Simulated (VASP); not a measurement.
TePb:

```
Pb Te
1.0
     0.00000    3.26784    3.26784
     3.26784    0.00000    3.26784
     3.26784    3.26784    0.00000
Pb Te
1 1
Direct
  0.00000 0.00000 0.00000
  0.50000 0.50000 0.50000
```

Base run:

```yaml
Program: VASP 6.6.1
Functional: r2SCAN
Potentials_or_basis: VASP PAW PBE potentials, release 64 (Pb_d, Te)
Cutoff: 520 eV
k_mesh: 6 × 6 × 6
Occupations: gaussian, width 0.01 eV
Spin: no spin polarisation
```

Its results: band gap on the k mesh 1.09 eV; electronic dielectric tensor (diagonal) 21.97.

The run is repeated on the same cell with these changes: functional from r2SCAN to PBE. What comes out?

Band gap on the k mesh 0.80 eV; electronic dielectric tensor (diagonal) 27.71.

Caveats: the structure was generated, so it needn't be the stable form of TePb; spin-orbit coupling is left out, which moves the levels of the heavy elements.

A k mesh can miss the band edges.

Run times: of two timed runs behind this (inputs of 2 atoms), the shorter took 2.7 min of wall time and the longer 44 min, on one MPI rank of Intel Xeon Platinum 8488C (Sapphire Rapids). Launch command: `mpirun -np 1 vasp_std > vasp.out`. The hosts were shared, so the times are rough.

A second look at the settings:

There is a warning in the output of one of the VASP runs behind these results (TePb, r2SCAN, 6×6×6 mesh):

```
One or more components of EFIELD_PEAD are too large for comfort. In
all probability, you are too near to the onset of Zener tunneling.
Possible SOLUTIONS:
) Choose a smaller electric field.
) Use a less dense grid of k-points.
```

The finite field is too strong for this gap and k mesh. Near the onset of Zener tunnelling the polarised state is no longer stable, and the response needn't be linear. A weaker field also needs a tight EDIFF, as the signal shrinks with it.

So the calculation was run again with this line in the INCAR, all else as before:

```
EFIELD_PEAD = 0.002 0.002 0.002
```

The warning no longer appears.

|  | first run | second run |
| --- | --- | --- |
| electronic dielectric constant, mean of the diagonal | 21.97 | 21.94 |
| largest Born charge in size, mean of the diagonal (e) | 5.65 | 5.69 |

With the change the largest Born charge rises by 0.04 e. The weaker field's signal is nearer the noise of the electronic convergence, so the difference is a guide to the uncertainty rather than a correction.

Both runs used VASP 6.6.1, the later one in a build with local bug fixes that don't change this comparison. The second took 33 min on one core of an Intel Xeon Platinum 8375C, on a shared host.
